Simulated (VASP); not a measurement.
## Lattice of BN across functionals and dispersion corrections

How close do the usual functionals, with and without dispersion, come to the cell of BN? The levels: LDA, PBEsol, PBE, r2SCAN, PBE + D3(BJ), r2SCAN + rVV10, rev-vdW-DF2 and optB86b-vdW. LASPH is on for some levels and off for others; the table marks which. The start is a cell from a database of measured crystal structures.

Method: LDA; plane waves and PAW (B, N), in the first sound run; inputs show where later runs differ, in VASP 6.6.1.

**Measured values to reproduce.**

“Anisotropic thermo-mechanical response of layered hexagonal boron nitride and black phosphorus: application as a simultaneous pressure and temperature sensor” (2023, arxiv:2307.07533) reports for BN, hexagonal layered, AA' stacking, by synchrotron powder XRD, Le Bail (commercial high-purity powder, 300 K): lattice constant a (a at 300 K) 2.5069 ± 0.0002 Å [300 K value from polynomial fit to temperature-dependent data]; lattice constant c (c at 300 K) 6.6706 ± 0.0007 Å [300 K value from linear fit to temperature-dependent data].

Report form: the programs' logs are mostly left out.

The database entry behind the starting cell differs from later determinations by our own check (about 0.3 % short, minor phase), so it need not match the best structure at ambient conditions.

**1. The starting structure**

Before any relaxation, the start is as follows. The structure is hexagonal, space group P6_3/mmc (No. 194). The conventional cell has a = 2.498 Å, b = 2.498 Å, c = 6.636 Å, α = 90.00°, β = 90.00°, γ = 120.00°. Nearest to B lie 3 N at 1.44 Å. N has 3 B at 1.44 Å nearest. Farther neighbours and most contacts between anions are not listed.

As a file:

```cif
data_structure
_symmetry_space_group_name_H-M 'P6_3/mmc'
_symmetry_Int_Tables_number 194
_cell_length_a 2.4982
_cell_length_b 2.4982
_cell_length_c 6.6357
_cell_angle_alpha 90.000
_cell_angle_beta 90.000
_cell_angle_gamma 120.000
_cell_volume 35.87
loop_
_atom_site_label
_atom_site_type_symbol
_atom_site_symmetry_multiplicity
_atom_site_Wyckoff_symbol
_atom_site_fract_x
_atom_site_fract_y
_atom_site_fract_z
_atom_site_occupancy
B1 B 2 c 0.33333 0.66667 0.25000 1
N1 N 2 d 0.33333 0.66667 0.75000 1
```

**2. Relaxation with LDA**

Properties are meant for the cell that this level of theory prefers, so cell and atoms are relaxed first (ISIF = 3) until forces and stress are small; EDIFFG sets the threshold. LDA, the lowest rung, knows the local density alone.

INCAR reads:

```
SYSTEM = BN
PREC = Accurate
ENCUT = 560
EDIFF = 1E-06
NELM = 100
ISMEAR = -1
SIGMA = 0.05
LREAL = .FALSE.
ALGO = Normal
GGA = CA
NBANDS = 14
LORBIT = 11
LWAVE = .FALSE.
LCHARG = .FALSE.
KPAR = 4
IBRION = 2
NSW = 60
ISIF = 3
EDIFFG = -0.01
```

POSCAR reads:

```
BN
1.0
    2.4982400000      0.0000000000      0.0000000000
   -1.2491200000      2.1635393048      0.0000000000
    0.0000000000      0.0000000000      6.6357000000
B N
2 2
Direct
    0.3333333333      0.6666666667      0.2500000000
    0.6666666667      0.3333333333      0.7500000000
    0.3333333333      0.6666666667      0.7500000000
    0.6666666667      0.3333333333      0.2500000000
```

KPOINTS reads:

```
Automatic mesh
0
Gamma
9 9 3
0 0 0
```

The projector-augmented-wave data sets are B and N (PBE family, release 64).

The run is started by

```console
$ mpirun -np 4 vasp_std
```

Run time: 30 s. Hardware: 4 MPI ranks of AMD EPYC 7R43, shared host; peak memory 0.42 GiB.

The gap is read on the k-mesh alone, so it is an upper bound where the band edges lie off the mesh. The bonds form layers, held to each other by dispersion, which LDA lacks; its overbinding stands in for it by accident. The PAW data sets were made with PBE, though LDA sets exist; this is a small mismatch. The run keeps the 24 symmetry operations of its start, so it cannot find a distortion of lower symmetry.

Step by step:

| step | energy less that of the first step (eV) | largest force (eV/Å) | pressure (GPa) | volume (Å³) |
| --- | --- | --- | --- | --- |
| 1 | 0.0000 | 0.0000 | -2.21 | 35.87 |
| 2 | 0.0046 | 0.0000 | 3.70 | 35.23 |
| 3 | -0.0019 | 0.0000 | -0.20 | 35.64 |
| 4 | -0.0019 | 0.0000 | -0.17 | 35.64 |
| 5 | -0.0022 | 0.0000 | -0.14 | 35.57 |
| 6 | -0.0031 | 0.0000 | -0.12 | 35.37 |
| 7 | -0.0044 | 0.0000 | -0.05 | 34.96 |
| 8 | -0.0045 | 0.0000 | 0.14 | 34.14 |
| 9 | -0.0049 | 0.0000 | 0.03 | 34.54 |

| conventional cell, symmetrised | before | after | change |
| --- | --- | --- | --- |
| a (Å) | 2.498 | 2.492 | -0.3 % |
| b (Å) | 2.498 | 2.492 | -0.3 % |
| c (Å) | 6.636 | 6.424 | -3.2 % |
| volume (Å³/atom) | 8.97 | 8.63 | -3.7 % |

Final coordinates:

```xyz
4
Lattice="2.4916 0.0000 0.0000 -1.2458 2.1578 0.0000 0.0000 0.0000 6.4240" Properties=species:S:1:pos:R:3 pbc="T T T"
B     0.0000    1.4385    1.6060
B     1.2458    0.7193    4.8180
N     0.0000    1.4385    4.8180
N     1.2458    0.7193    1.6060
```

A gap read on the k-mesh alone can miss the band edges.

This step gave:

| Property | Result |
| --- | --- |
| electrons | 16 |
| bands | 14 |
| irreducible k-points | 24 |
| symmetry operations | 24 |
| free energy (TOTEN) | -38.35 eV |
| Fermi energy | 3.439 eV |
| pressure | 0.02987 GPa |
| metallic | no |
| valence top at k | 0.3333, 0.3333, 0.3333 |
| conduction bottom at k | 0.4444, 0.1111, 0 |
| least direct gap at k | 0.4444, 0.1111, 0 |
| SCF cycles over all ionic steps | 60 |
| gap on the k-mesh | 4.235 eV |
| least direct gap on the k-mesh | 4.445 eV |

It ends with forces that vanish by symmetry and a pressure of 0.03 GPa. The volume lies -3.7 % from that of the database's start, which holds the thermal and zero-point expansion of its experiment. LDA is known to overbind. The conventional cell has a = 2.492 and c = 6.424 Å.

**3. Relaxation with PBEsol**

This step: PBEsol; plane waves and PAW (B, N) (VASP 6.6.1).

PBEsol restores the gradient expansion of exchange and is tuned for the cells of solids.

Changes to INCAR since step 2:

```diff
@@ -9,3 +9,3 @@
 ALGO = Normal
-GGA = CA
+GGA = PS
 NBANDS = 14
```

POSCAR is that of step 2.

KPOINTS is that of step 2.

The run is started by

```console
$ mpirun -np 4 vasp_std
```

The job ended after 29 s (4 MPI ranks; peak memory 0.49 GiB).

The bonds form layers, held to each other by dispersion, which PBEsol lacks, so the spacing between them is unreliable. The PAW data sets were made with PBE, which is usual practice but a small mismatch for other functionals.

Step by step:

| step | energy less that of the first step (eV) | largest force (eV/Å) | pressure (GPa) | volume (Å³) |
| --- | --- | --- | --- | --- |
| 1 | 0.0000 | 0.0000 | 2.47 | 35.87 |
| 2 | 0.0057 | 0.0000 | -3.87 | 36.59 |
| 3 | -0.0023 | 0.0000 | 0.19 | 36.12 |
| 4 | -0.0026 | 0.0000 | 0.17 | 36.18 |
| 5 | -0.0035 | 0.0000 | 0.15 | 36.38 |
| 6 | -0.0047 | 0.0000 | 0.12 | 36.77 |
| 7 | -0.0057 | 0.0000 | 0.08 | 37.55 |

| conventional cell, symmetrised | before | after | change |
| --- | --- | --- | --- |
| a (Å) | 2.498 | 2.506 | +0.3 % |
| b (Å) | 2.498 | 2.506 | +0.3 % |
| c (Å) | 6.636 | 6.907 | +4.1 % |
| volume (Å³/atom) | 8.97 | 9.39 | +4.7 % |

The relaxed structure:

```xyz
4
Lattice="2.5055 0.0000 0.0000 -1.2528 2.1698 0.0000 0.0000 0.0000 6.9075" Properties=species:S:1:pos:R:3 pbc="T T T"
B     0.0000    1.4466    1.7269
B     1.2528    0.7233    5.1806
N     0.0000    1.4466    5.1806
N     1.2528    0.7233    1.7269
```

This step gave:

* free energy (TOTEN): -36.56 eV
* Fermi energy: 2.969 eV
* pressure: 0.07959 GPa
* least direct gap at k: 0.3333, 0.3333, 0.3333
* SCF cycles over all ionic steps: 53
* gap on the k-mesh: 4.343 eV
* least direct gap on the k-mesh: 4.620 eV

It ends at 9.388 Å³/atom, +4.7 % from the start, with 0.08 GPa left. The conventional cell has a = 2.506 and c = 6.907 Å.

**4. Relaxation with PBE**

This step: PBE; plane waves and PAW (B, N) (VASP 6.6.1).

PBE, the usual starting point, adds the gradient of the density.

Changes to INCAR since step 3:

```diff
@@ -9,3 +9,3 @@
 ALGO = Normal
-GGA = PS
+GGA = PE
 NBANDS = 14
```

POSCAR is that of step 3.

KPOINTS is that of step 3.

The run is started by

```console
$ mpirun -np 4 vasp_std
```

The job ended after 41 s (4 MPI ranks; peak memory 0.5 GiB).

The bonds form layers, held to each other by dispersion, which PBE lacks, so the spacing between them is unreliable. After so large a change of volume the plane waves of the start cell no longer fit, so the final stress carries a basis-set error.

Relaxation path:

| step | energy less that of the first step (eV) | largest force (eV/Å) | pressure (GPa) | volume (Å³) |
| --- | --- | --- | --- | --- |
| 1 | 0.0000 | 0.0000 | 5.16 | 35.87 |
| 2 | 0.0164 | 0.0000 | -6.60 | 37.39 |
| 3 | -0.0099 | 0.0000 | 0.46 | 36.44 |
| 4 | -0.0141 | 0.0000 | 0.41 | 36.69 |
| 5 | -0.0247 | 0.0000 | 0.33 | 37.47 |
| 6 | -0.0387 | 0.0000 | 0.21 | 39.01 |
| 7 | -0.0413 | 0.0000 | -0.09 | 42.09 |
| 8 | -0.0443 | 0.0000 | 0.08 | 40.67 |

| cell as run | before | after | change |
| --- | --- | --- | --- |
| a (Å) | 2.498 | 2.512 | +0.6 % |
| b (Å) | 2.498 | 2.512 | +0.6 % |
| c (Å) | 6.636 | 7.439 | +12.1 % |
| volume (Å³/atom) | 8.97 | 10.17 | +13.4 % |

The relaxed structure:

```xyz
4
Lattice="2.5125 0.0000 0.0000 -1.2562 2.1758 0.0000 0.0000 0.0000 7.4391" Properties=species:S:1:pos:R:3 pbc="T T T"
B     0.0000    1.4506    1.8598
B     1.2562    0.7253    5.5793
N     0.0000    1.4506    5.5793
N     1.2562    0.7253    1.8598
```

It ends at 10.17 Å³/atom, +13.4 % from the start, with 0.08 GPa left. The conventional cell has a = 2.512 and c = 7.439 Å. That is far more than a functional's usual error.

**5. Relaxation with r2SCAN**

This step: r2SCAN; plane waves and PAW (B, N) (VASP 6.6.1).

r2SCAN adds the kinetic-energy density, costs more than a GGA and is run with LASPH.

Changes to INCAR since step 4:

```diff
@@ -9,3 +9,4 @@
 ALGO = Normal
-GGA = PE
+METAGGA = R2SCAN
+LASPH = .TRUE.
 NBANDS = 14
```

POSCAR is that of step 4.

KPOINTS is that of step 4.

The run is started by

```console
$ mpirun -np 4 vasp_std
```

The job ended after 81 s (4 MPI ranks; peak memory 0.52 GiB; 5.3 min of CPU time).

The bonds form layers, held to each other by dispersion, which r2SCAN holds only at short range, so the spacing between them may come out too wide.

Step by step:

| step | energy less that of the first step (eV) | largest force (eV/Å) | pressure (GPa) | volume (Å³) |
| --- | --- | --- | --- | --- |
| 1 | 0.0000 | 0.0000 | 1.61 | 35.87 |
| 2 | 0.0020 | 0.0000 | -2.36 | 36.34 |
| 3 | -0.0009 | 0.0000 | 0.17 | 36.03 |
| 4 | -0.0013 | 0.0000 | 0.15 | 36.11 |
| 5 | -0.0022 | 0.0000 | 0.12 | 36.33 |
| 6 | -0.0032 | 0.0000 | 0.09 | 36.77 |

| conventional cell, symmetrised | before | after | change |
| --- | --- | --- | --- |
| a (Å) | 2.498 | 2.502 | +0.2 % |
| b (Å) | 2.498 | 2.502 | +0.2 % |
| c (Å) | 6.636 | 6.780 | +2.2 % |
| volume (Å³/atom) | 8.97 | 9.19 | +2.5 % |

The relaxed structure:

```cif
data_structure
_symmetry_space_group_name_H-M 'P 1'
_symmetry_Int_Tables_number 1
_cell_length_a 2.5025
_cell_length_b 2.5025
_cell_length_c 6.7799
_cell_angle_alpha 90.000
_cell_angle_beta 90.000
_cell_angle_gamma 120.000
_cell_volume 36.77
loop_
_atom_site_label
_atom_site_type_symbol
_atom_site_fract_x
_atom_site_fract_y
_atom_site_fract_z
_atom_site_occupancy
B1 B 0.33333 0.66667 0.25000 1
B2 B 0.66667 0.33333 0.75000 1
N3 N 0.33333 0.66667 0.75000 1
N4 N 0.66667 0.33333 0.25000 1
```

It ends at 9.192 Å³/atom, +2.5 % from the start, with 0.09 GPa left. The conventional cell has a = 2.502 and c = 6.780 Å.

**6. Relaxation with PBE + D3(BJ)**

This step: PBE with D3(BJ); plane waves and PAW (B, N) (VASP 6.6.1).

A dispersion term adds the long-range attraction that semilocal functionals lack. D3 with Becke-Johnson damping keeps a finite attraction at short range.

Changes to INCAR since step 5:

```diff
@@ -9,4 +9,4 @@
 ALGO = Normal
-METAGGA = R2SCAN
-LASPH = .TRUE.
+GGA = PE
+IVDW = 12
 NBANDS = 14
```

POSCAR is that of step 5.

KPOINTS is that of step 5.

The run is started by

```console
$ mpirun -np 4 vasp_std
```

The job ended after 24 s (4 MPI ranks; peak memory 0.54 GiB; 91 s of CPU time).

It ends at 9.007 Å³/atom, +0.5 % from the start, with -0.02 GPa left. The conventional cell has a = 2.507 and c = 6.620 Å. Against plain PBE, the dispersion term moves a by -0.2 % and c by -11.0 %.

**7. Relaxation with r2SCAN + rVV10**

This step: r2SCAN with rVV10; plane waves and PAW (B, N) (VASP 6.6.1).

LUSE_VDW switches on a nonlocal correlation term for dispersion.

Changes to INCAR since step 6:

```diff
@@ -9,4 +9,8 @@
 ALGO = Normal
-GGA = PE
-IVDW = 12
+METAGGA = R2SCAN
+LUSE_VDW = .TRUE.
+IVDW_NL = 2
+BPARAM = 11.95
+CPARAM = 0.0093
+LASPH = .TRUE.
 NBANDS = 14
```

POSCAR is that of step 6.

KPOINTS is that of step 6.

The run is started by

```console
$ mpirun -np 4 vasp_std
```

Wall time 6.4 min (4 MPI ranks); peak memory 0.9 GiB; 25 min of CPU time.

It ends at 8.803 Å³/atom, -1.8 % from the start, with 0.01 GPa left. The conventional cell has a = 2.502 and c = 6.493 Å. Against plain r2SCAN, the dispersion term moves a by -0.0 % and c by -4.2 %.

**8. Relaxation with rev-vdW-DF2**

This step: rev-vdW-DF2; plane waves and PAW (B, N) (VASP 6.6.1).

rev-vdW-DF2 revises the exchange of vdW-DF2 for solids.

Changes to INCAR since step 7:

```diff
@@ -9,7 +9,8 @@
 ALGO = Normal
-METAGGA = R2SCAN
+GGA = MK
+AGGAC = 0
 LUSE_VDW = .TRUE.
-IVDW_NL = 2
-BPARAM = 11.95
-CPARAM = 0.0093
+PARAM1 = 0.1234
+PARAM2 = 0.711357
+ZAB_VDW = -1.8867
 LASPH = .TRUE.
```

POSCAR is that of step 7.

KPOINTS is that of step 7.

The run is started by

```console
$ mpirun -np 4 vasp_std
```

Wall time 3.5 min (4 MPI ranks); peak memory 1.1 GiB; 13 min of CPU time.

It ends at 8.852 Å³/atom, -1.3 % from the start, with 0.07 GPa left. The conventional cell has a = 2.510 and c = 6.488 Å.

**9. Relaxation with optB86b-vdW**

This step: optB86b-vdW; plane waves and PAW (B, N) (VASP 6.6.1).

optB86b-vdW pairs nonlocal correlation with a less repulsive exchange of B86b form.

Changes to INCAR since step 8:

```diff
@@ -13,4 +13,3 @@
 PARAM1 = 0.1234
-PARAM2 = 0.711357
-ZAB_VDW = -1.8867
+PARAM2 = 1
 LASPH = .TRUE.
```

POSCAR is that of step 8.

KPOINTS is that of step 8.

The run is started by

```console
$ mpirun -np 4 vasp_std
```

Wall time 3 min (4 MPI ranks); peak memory 1.1 GiB.

It ends at 8.840 Å³/atom, -1.4 % from the start, with 0.05 GPa left. The conventional cell has a = 2.512 and c = 6.469 Å.

**10. The cells as a table**

This step: relaxed cells at several levels; plane waves and PAW (VASP 6.6.1).

Derived from the runs above.

Lengths are those of the conventional cell; cost is the wall time of each run, as given at its step, times its ranks, without the set-up around it; LASPH differs between rows, which moves results and costs too. Results by level, by row:

| level | volume (Å³/atom) | change from the start (%) | a (Å) | c (Å) | cost (core minutes) | LASPH |
| --- | --- | --- | --- | --- | --- | --- |
| LDA | 8.63 | -3.7 | 2.492 | 6.424 | 2 | off |
| PBEsol | 9.39 | 4.7 | 2.506 | 6.907 | 1.93 | off |
| PBE | 10.17 | 13.4 | 2.512 | 7.439 | 2.73 | off |
| r2SCAN | 9.19 | 2.5 | 2.502 | 6.78 | 5.4 | on |
| PBE + D3(BJ) | 9.01 | 0.5 | 2.507 | 6.62 | 1.6 | off |
| r2SCAN + rVV10 | 8.8 | -1.8 | 2.502 | 6.493 | 25.5 | on |
| rev-vdW-DF2 | 8.85 | -1.3 | 2.51 | 6.488 | 13.9 | on |
| optB86b-vdW | 8.84 | -1.4 | 2.512 | 6.469 | 11.9 | on |

**11. Results**

```json
{"volume, LDA": "8.634 Å³/atom", "volume, PBEsol": "9.388 Å³/atom", "volume, PBE": "10.17 Å³/atom", "volume, r2SCAN": "9.192 Å³/atom", "volume, PBE + D3(BJ)": "9.007 Å³/atom", "volume, r2SCAN + rVV10": "8.803 Å³/atom", "volume, rev-vdW-DF2": "8.852 Å³/atom", "volume, optB86b-vdW": "8.840 Å³/atom"}
```

**Reading.** For BN the levels give volumes between 8.634 Å³/atom (LDA) and 10.17 Å³/atom (PBE), a spread of 17.7 %, while the cost of the finished runs spans a factor of 16. Within 1 % of experiment on every length: PBE + D3(BJ). The nearest, PBE + D3(BJ), is among the cheap ones. Thermal and zero-point expansion, often some tenths of a per cent in length, bear on this order: with the measured lengths lowered by an assumed 0.4 % the nearest is still PBE + D3(BJ). The costs hold the number of ionic steps as well as the price of the functional. The closing table has room for seven levels; optB86b-vdW stands in the table of levels alone. Adding D3(BJ) to PBE changes the volume by -11.4 % (a by -0.2 % and c by -11.0 %). Adding rVV10 to r2SCAN changes the volume by -4.2 % (a by -0.0 % and c by -4.2 %). The bonds form layers, and the correction acts mostly on one axis: the spacing that dispersion holds. Within 0.02 Å all end in space group P6_3/mmc; the runs can't lower the symmetry of the start. LASPH is on for some levels and off for others, so differences between them are not the functional's alone. Each is a single relaxation on the plane waves of the start cell, so larger changes of volume carry a basis-set error that was not tested here.

Calculation against experiment:

```
              quantity  measured             LDA          PBEsol              PBE          r2SCAN    PBE + D3(BJ)  r2SCAN + rVV10     rev-vdW-DF2
lattice constant a (Å)    2.5069  2.492 (-0.6 %)  2.506 (-0.1 %)   2.512 (+0.2 %)  2.502 (-0.2 %)  2.507 (-0.0 %)  2.502 (-0.2 %)  2.510 (+0.1 %)
lattice constant c (Å)    6.6706  6.424 (-3.7 %)  6.907 (+3.6 %)  7.439 (+11.5 %)  6.780 (+1.6 %)  6.620 (-0.8 %)  6.493 (-2.7 %)  6.488 (-2.7 %)
```

Measured values from arxiv:2307.07533 (2023).

Verdict: For the lattice constant a, of the levels listed nearest comes PBE + D3(BJ) (-0.0 %, good agreement) and farthest LDA (-0.6 %, good agreement). For the lattice constant c, of the levels listed nearest comes PBE + D3(BJ) (-0.8 %, good agreement) and farthest PBE (+11.5 %, a clear miss). The grades are ours: good and fair within 0.7 and 1.5 % for the lattice constant a and 0.8 and 2 % for the lattice constant c. For lattice constants the calculation has a static lattice, without zero-point motion or thermal expansion (measured at up to 300 K).

**Rerun: a relaxation that stopped too early**

The cell relaxation of BN at r2SCAN has EDIFFG = -0.01. For the cell, VASP tests the stress times the volume of an atom against that number, which here lets about 0.17 GPa pass. The run ended with 0.170 GPa left in one direction. In a stiff crystal that is harmless, but the layers here are so weakly bound that it can leave their spacing well off.

Below, "first run" is the cell relaxation of BN at r2SCAN. The reruns start where that run ended, with tighter thresholds, first at the same cutoff and then with the cutoff raised. Each is started again from its own end until its cell changes by under 0.1 %. Changes from the first run's INCAR to the rerun's:

```diff
-ENCUT = 560
+ENCUT = 1290
-EDIFF = 1E-06
+EDIFF = 1E-09
-KPAR = 4
+KPAR = 8
-NSW = 60
+NSW = 80
-EDIFFG = -0.01
+EDIFFG = -5E-04
+NELMIN = 8
```

KPAR sets how the ranks divide the work, and VASP may round the number of bands up to suit it. Started by `mpirun -np 8 vasp_std`, the last run ends with:

```text
DAV:  16    -0.385995020134E+02    0.33820E-08   -0.12857E-09   702   0.415E-04    0.818E-05
DAV:  17    -0.385995020090E+02    0.44402E-08   -0.31390E-10   516   0.193E-04    0.838E-06
DAV:  18    -0.385995020087E+02    0.23829E-09   -0.31198E-11   474   0.845E-05
   1 F= -.38599502E+02 E0= -.38599502E+02  d E =-.385995E+02
 curvature:   0.00 expect dE= 0.000E+00 dE for cont linesearch  0.000E+00
 trial: gam= 0.00000 g(F)=  0.110E-47 g(S)=  0.152E-07 ort = 0.000E+00 (trialstep = 0.100E+01)
 search vector abs. value=  0.153E-07
 reached required accuracy - stopping structural energy minimisation
```

The runs side by side (lattice constants are those of the conventional cell):

| run | EDIFF (eV) | EDIFFG | ENCUT (eV) | largest stress left (GPa) | volume (Å³/atom) | lattice constant a (Å) | lattice constant c (Å) | wall time |
| --- | --- | --- | --- | --- | --- | --- | --- | --- |
| first run | 1e-06 | -0.01 | 560 | 0.170 | 9.192 | 2.502 | 6.780 | 81 s on 4 ranks |
| the same again | 1e-06 | -0.01 | 560 | 0.170 | 9.192 | 2.502 | 6.780 | 45 s on 4 ranks |
| test | 1e-09 | -0.0005 | 560 | 0.008 | 9.277 | 2.503 | 6.841 | 84 s on 4 ranks, 2 runs |
| test | 1e-09 | -0.0005 | 780 | 0.007 | 9.294 | 2.503 | 6.853 | 3.6 min on 4 ranks, 2 runs |
| test | 1e-09 | -0.0005 | 1010 | 0.001 | 9.329 | 2.503 | 6.878 | 5.8 min on 4 ranks, 2 runs |
| rerun | 1e-09 | -0.0005 | 1290 | 0.003 | 9.335 | 2.503 | 6.883 | 4.7 min on 8 ranks, 2 runs |

The last two rows agree within 0.005 Å and 0.006 Å³/atom, so the tabulated values have converged to about that. The first run was on 4 MPI ranks of AMD EPYC 7R43 (Zen 3), shared host. The later ones used another build of VASP 6.6.1, on AMD EPYC (Zen 3, Zen 4 and Zen 5) in virtual machines on shared hosts, so their times compare only roughly.

The volume goes from 9.192 to 9.335 Å³/atom (+1.5 %) and the lattice constant c goes from 6.780 to 6.883 Å (+1.5 %). The tighter thresholds and fresh starts alone take the lattice constant c to 6.841 Å, and the higher cutoff from there to 6.883 Å. These values replace that run's, also where it is compared with anything else. Any other relaxation in this study with the same settings may be off in the same way. Other numbers and conclusions above that rest on the first settings weren't redone in this section, and may shift too.

[Lines on the potential files, build, host, timing and source positions are cut from VASP's logs without a mark.]

[Logs are printed without paths, hosts, clocks, repeated set-up lines and the standing remarks that a program may print on its own settings, such as how far it seeks lower states.]

[Hosts, paths, dates, database ids (printed as entryN), source tags and the programs' standing remarks are cut or masked in the printed files.]

[In band tables of VASP the shares of atoms and orbitals are scaled to a sum of 1 inside the atoms' spheres.]
